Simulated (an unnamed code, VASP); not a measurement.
# CdF2: VASP beside the unnamed code, part 2 of 2

Wanted: the spread between two codes on one cell, functional and k mesh. The cell is taken from a series of runs on this material, whose earlier steps may have relaxed, scaled, displaced or heated it; both programs get it as it stands.

VASP 6.6.1 and the unnamed code.

So far: Set-up; VASP: zone-centre phonons, PBE.

## 3. The unnamed code: zone-centre phonons, PBE

Level of this step: the unnamed code beside VASP: Kohn-Sham DFT, plane waves, PBE (unnamed code).

The unnamed code runs on its PAW soft_1 files.

The same cell, functional and mesh now go to the unnamed code, which takes its cutoff from its data sets.

input.yaml

```yaml
crystal:
  lattice:
    - [3.5537328323, 0.0, 0.0]
    - [-1.7768664162, 2.9852942237, 0.0]
    - [0.0, 0.0, 27.6]
  atoms:
    - { symbol: Cd, position: [0.0, 0.0, 0.3623188406] }
    - { symbol: F, position: [0.3351646403, 0.6703292806, 0.3996090648] }
    - { symbol: F, position: [0.6648353597, 0.3296707194, 0.3250286164] }
  periodic: [true, true, false]
kpoints:
  mp_grid: { grid: [9, 9, 1] }
hamiltonian:
  xc: pbe
  pseudopotentials: { kind: paw, paw: { folder: soft_1 } }
scf:
  occupations: { method: fixed }
output:
  eigenvalues: true
phonons:
  method: dfpt
```

Launch:

```console
$ dft run input.yaml --threads 4 --pin off --max-ram 16384MiB --backend cpu --events-out ev --progress --plain --runs-dir out
```

Numbers of over 12 decimals in the logs are rounded to 6 here.

What it wrote:

```text
Warning: crystal.symmetry: narrowed to the stabiliser of the run's FFT grids — unitary ops 4 → 2. A phonons.method: dfpt run fills in the rows of the dynamical matrix that it does not solve by its symmetry operations, which is exact only for operations that map its FFT grids onto themselves: filled in by any other, the frequencies could depend on the order in which like atoms are typed, or, by more than the grids' own error, on where the crystal sits among the grids' points. Excluded: 2 operations. The run can therefore solve more perturbations, solve them on more k-points, or both, and cost more. [rest of the remark cut]
Engine: dft, aarch64-unknown-linux-gnu
Pseudopotentials: kind: paw
Pseudopotential: Cd, paw, valence charge 20, recommended cutoff 420 eV (normal), soft_1/Cd.paw
Pseudopotential: F, paw, valence charge 7, recommended cutoff 420 eV (normal), soft_1/F.paw
Functional definition: PBE
  parameter kappa = 0.804
  parameter beta = 0.066725
  exchange = pbe_x(kappa = kappa, mu = beta*pi^2/3)
  correlation = pbe_c(beta = beta)
Crystal: 3 atoms, lattice volume = 292.807 Å³
Basis set: ecut = 420 eV, 5689 PW (Γ), exchange–correlation on 48×48×384 points (8 copies of the dense FFT grid, shifted against one another)
Bands: 21, of which v1, the nominal top of the filled ones, is band 17 counted from 1 (16 counted from 0)
Symmetry: 4 space group operations
k-points: 25 of 81 (irreducible under 2 space group operations, time reversal used)
Non-local potential: Cd, projectors of the file, l = 0: 3, l = 1: 2, l = 2: 2, l = 3: 1
Non-local potential: F, projectors of the file, l = 0: 2, l = 1: 2, l = 2: 1
PAW form: soft (Blöchl's): semilocal exchange-correlation on the pseudo side does not see the compensation charge
PAW one-centre angular grid: Cd, 590 points (default); XC on 64 Gauss nodes
PAW one-centre angular grid: F, 110 points (default); XC on 64 Gauss nodes
Initial density: superposition of atomic densities (neutral atoms: chi_scale 0, normalization atom)
Initial wavefunctions: pseudopotential atomic-orbital guess
Functional: x = pbe(κ = 0.804, μ = 0.219515), c = pbe(β = 0.066725)
SCF iter   1: F=—  HF=-9873.850167 eV  |F-HF|=—  |Δ(HF+E_count)|=         —  Δρ=4.56e-2  dr2=6.04e0  ethr=3.10e-3  ⟨swp⟩=6.6  Hψ=2427  notcnv=0  defer=39
preconditioner: auto → none  [insulator: Δε(μ)=4.732 eV  Ē_g=15.243 eV  n_scr=16 (ndim 8)  ℏωp=11.1 eV  f_vac=0.824  ε∞_Penn≈1.5]
SCF iter   2: F=—  HF=-9872.558519 eV  |F-HF|=—  |Δ(HF+E_count)|=    1.29e0  Δρ=3.70e-2  dr2=1.94e0  ethr=3.10e-3  ⟨swp⟩=4.3  Hψ=1419  notcnv=0  defer=50
SCF iter   3: F=—  HF=-9872.038210 eV  |F-HF|=—  |Δ(HF+E_count)|=   5.20e-1  Δρ=6.79e-3  dr2=9.38e-2  ethr=3.10e-3  ⟨swp⟩=3.0  Hψ=1262  notcnv=0  defer=46
SCF iter   4: F=—  HF=-9872.022327 eV  |F-HF|=—  |Δ(HF+E_count)|=   1.59e-2  Δρ=1.53e-3  dr2=4.74e-3  ethr=2.76e-4  ⟨swp⟩=4.0  Hψ=1335  notcnv=0  defer=49
SCF iter   5: F=—  HF=-9872.021218 eV  |F-HF|=—  |Δ(HF+E_count)|=   1.11e-3  Δρ=2.36e-4  dr2=7.42e-5  ethr=1.40e-5  ⟨swp⟩=3.3  Hψ=1128  notcnv=0  defer=50
SCF iter   6: F=—  HF=-9872.021218 eV  |F-HF|=—  |Δ(HF+E_count)|=   8.41e-8  Δρ=1.03e-4  dr2=2.34e-5  ethr=2.18e-7  ⟨swp⟩=3.1  Hψ=1206  notcnv=0  defer=50
SCF iter   7: F=—  HF=-9872.021218 eV  |F-HF|=—  |Δ(HF+E_count)|=   7.15e-7  Δρ=2.54e-5  dr2=1.52e-6  ethr=6.89e-8  ⟨swp⟩=2.8  Hψ=1028  notcnv=0  defer=49
SCF iter   8: F=—  HF=-9872.021289 eV  |F-HF|=—  |Δ(HF+E_count)|=   7.07e-5  Δρ=1.59e-6  dr2=4.90e-9  ethr=4.47e-9  ⟨swp⟩=3.0  Hψ=1132  notcnv=0  defer=47
SCF iter   9: F=—  HF=-9872.021289 eV  |F-HF|=—  |Δ(HF+E_count)|=   3.18e-9  Δρ=7.37e-7  dr2=1.01e-9  ethr=1.44e-11  ⟨swp⟩=4.2  Hψ=1351  notcnv=0  defer=47
SCF iter  10: F=-9872.021289 eV  HF=-9872.021289 eV  |F-HF|=4.91e-11  |Δ(HF+E_count)|=  2.26e-10  Δρ=5.43e-8  dr2=4.47e-12  ethr=1.00e-12  ⟨swp⟩=18.4  Hψ=5120  notcnv=0
SCF 1 converged in 10 iterations: F = -9872.021289 eV  dr2 = 4.47e-12
  greatest PAW one-centre occupation: 1.000 electrons in one spin orbital (limit 2), on the Cd atom at site 0 (counted from 0), in its partial waves of l = 1
DFPT response loops at Γ: preconditioner auto → none (the input reference at scf.mixing.eps_inf says where Resta's filter doesn't serve); β = 0.50; Broyden in place of MSR1
SCF converged after 10 iterations
Free energy (F): -9872.021289 eV
Harris-Foulkes:  -9872.021289 eV  (|F-HF|=4.91e-11)
Internal energy: -9872.021289 eV  (E = F + TS)
E sigma→0 (E₀):  -9872.021289 eV
Fermi energy:    -8.858683 eV
--- Per-component energies (eV) ---
  E_band       = -998.687413
  E_kinetic    = 834.297397
  E_local      = -63395.376472  (includes V_loc(G=0)·N_el)
  E_nonlocal   = 297.961215
  E_hartree    = 31181.622536
  E_xc         = -309.115405
  E_vxc        = -391.584332  (∫ρ·V_xc dr)
  E_paw        = -4511.841845  (= ΣΔE_a)
  E_vpaw       = -707.231983  (= ΣTr[D̂ρ^β])
  E_aug_tail   = 0.001727  (compensation charges beyond the density's cutoff)
  E_ewald      = 26030.429557
  E_smearing   = -0.000000  (= −TS)
  E_closure    = 0.000000  (closes the sum)
  Σ components = -9872.021289   (vs F -9872.021289, Δ=0.00e0)
--- Band table (eV; the first three rows and the last of 25) ---
  k-point 0: bands = [... 13 lower, -10.0604, -9.7484, -8.8950, -8.8587, -4.9869, -1.5458 (-1.5458°), -0.1002, 0.2048]
  k-point 1: bands = [... 13 lower, -10.0408, -9.6978, -9.0299, -8.9295, -4.6323, -1.2858 (-1.2858°), 0.0939, 0.4224]
  k-point 2: bands = [... 13 lower, -10.2132, -9.6232, -9.3361, -8.9773, -3.7277, -0.5968 (-0.5968°), 0.6670, 1.0632]
  k-point 24: bands = [... 13 lower, -10.5343, -9.9999, -9.2557, -9.0837, -2.0995, 0.8374 (0.8374°), 1.7578, 2.4796]
  ° read free of the cell's end (the report's vacuum.weakly_bound_levels)
--- Phonons (Γ-DFPT): 9 representative perturbations + reference, on 25 of 81 k-points (Σ response iterations 33) ---
  ASR residual: 1.055e-4 → 0.000e0 eV/Å²; symmetrization residual: 6.909e-6 eV/Å²
  The last average, over the group as it would stand without the narrowing to the FFT grids, took up to 3.539e-6 eV/Å² of the zone centre's force constants
  ASR residual per site (eV/Å²): 2.17e-5 1.05e-4 1.06e-4
  Γ frequencies (cm⁻¹): 0.00 0.00 0.00 225.14 234.63 255.86 265.09 296.32 318.25
  non-analytic LO–TO correction: not included (Born effective charges unavailable; polar crystals: no LO–TO splitting at Γ)
```

The job ended after 28 s (4 threads of Arm Neoverse V2, shared host; peak memory 0.92 GiB).

## 4. Comparison

Known differences besides the potentials themselves: fixed occupations in the unnamed code, narrow Gaussian smearing in VASP; the unnamed code cuts the interaction across the vacuum, VASP repeats the sheet with a dipole correction (LDIPOL); the data sets hold 34 valence electrons in the unnamed code (on its PAW soft_1 files) and 26 in VASP; the cutoff is 420 eV in the unnamed code and 600 eV in VASP. Total energies have different zeros and are not compared.

Compared:

| quantity | unnamed code | VASP | difference |
| --- | --- | --- | --- |
| frequency 1 of the sorted lists (cm⁻¹) | 0.0 | -89.0 | +89.0 |

That frequency is where the two lists differ most. Here are all the zone-centre modes by rising frequency (cm⁻¹; imaginary ones negative). Three are rigid translations and should lie at zero:

| program | modes |
| --- | --- |
| unnamed code | 0.0, 0.0, 0.0, 225.1, 234.6, 255.9, 265.1, 296.3, 318.2 |
| VASP | -89.0, -0.4, -0.1, 235.7, 245.8, 269.2, 280.4, 300.3, 397.0 |

Not compared: the zone-centre modes one by one (VASP has an acoustic mode far from zero). Where the cell holds vacuum, a pressure given here is an average over it and none of the material.

## 5. Summary of results

| Quantity | Value |
| --- | --- |
| difference in frequency 1 of the sorted lists (zone-centre phonons, PBE) | 89 cm⁻¹ |

In words: The difference in frequency 1 of the sorted lists is 89 cm⁻¹ (zone-centre phonons, PBE). The data sets hold unlike numbers of valence electrons (34 in the unnamed code and 26 in VASP), so part of the differences may come from the potentials. What causes the difference of the zone-centre phonons, PBE pair stays open here. How closely two codes agree says nothing of how well the functional describes the real material.

## A fault in the set-up: the dipole correction in a response run

The run discussed here is shown in an earlier part, not in this one.

The input of VASP's phonon run of CdF2 at PBE combines linear response (IBRION = 8) with the dipole correction (LDIPOL). VASP doesn't warn of that, but in this version the combination can spoil the modes that move atoms along the normal. The modes show it: a free slab can be moved in any direction at no cost, so three of them must be zero, yet only two lie within 10 cm⁻¹ of zero.

The rerun leaves the dipole correction out. Changes to INCAR:

```diff
-LDIPOL = .TRUE.
-IDIPOL = 3
-DIPOL = 0.5 0.5 0.362
-LVHAR = .TRUE.
-KPAR = 2
+KPAR = 4
```

KPAR shares the k points among the ranks. Before and after:

| run | LDIPOL |
| --- | --- |
| first run | on |
| rerun | off |
| finite displacements | on |

The modes in cm⁻¹, with imaginary ones negative and each column sorted, so that a row need not be the same vibration throughout:

| no. | first run | rerun | finite displacements | unnamed code, unchanged |
| --- | --- | --- | --- | --- |
| 1 | -89.0 | -0.4 | -0.2 | 0.0 |
| 2 | -0.4 | -0.2 | -0.1 | 0.0 |
| 3 | -0.1 | -0.1 | 0.0 | 0.0 |
| 4 | 235.7 | 235.6 | 235.5 | 225.1 |
| 5 | 245.8 | 245.8 | 245.0 | 234.6 |
| 6 | 269.2 | 269.2 | 269.2 | 255.9 |
| 7 | 280.4 | 277.7 | 277.9 | 265.1 |
| 8 | 300.3 | 299.2 | 298.8 | 296.3 |
| 9 | 397.0 | 318.2 | 322.6 | 318.2 |

Finite displacements (IBRION = 6) are an independent check, and do work with the dipole correction. Row by row, the rerun and that check differ by at most 4.5 cm⁻¹. Differences are taken before rounding. The first run was on 2 MPI ranks of Intel Xeon Platinum 8375C at 2.90GHz (Ice Lake), shared host. The new runs used another build of VASP 6.6.1, on 4 MPI ranks of AMD EPYC (Zen 3) in a virtual machine, shared host.

Row by row, the first run and the rerun differ most at no. 1 (-89.0 against -0.4 cm⁻¹) and no. 9 (397.0 against 318.2 cm⁻¹). Row by row, the rerun and the unnamed code differ most at no. 5 (245.8 against 234.6 cm⁻¹), no. 6 (269.2 against 255.9 cm⁻¹) and no. 7 (277.7 against 265.1 cm⁻¹). These values supersede the first ones. Other numbers and conclusions above still rest on the first settings, and may be off too.

[Lines on the potential files, build, host, timing and source positions are cut from VASP's logs without a mark.]

[Logs are printed without paths, hosts, clocks, repeated set-up lines and the standing remarks that a program may print on its own settings, such as how far it seeks lower states.]

[Hosts, paths, dates, database ids (printed as entryN), source tags and the programs' standing remarks are cut or masked in the printed files.]

[VASP runs that did not converge can be left out without a line of their own.]
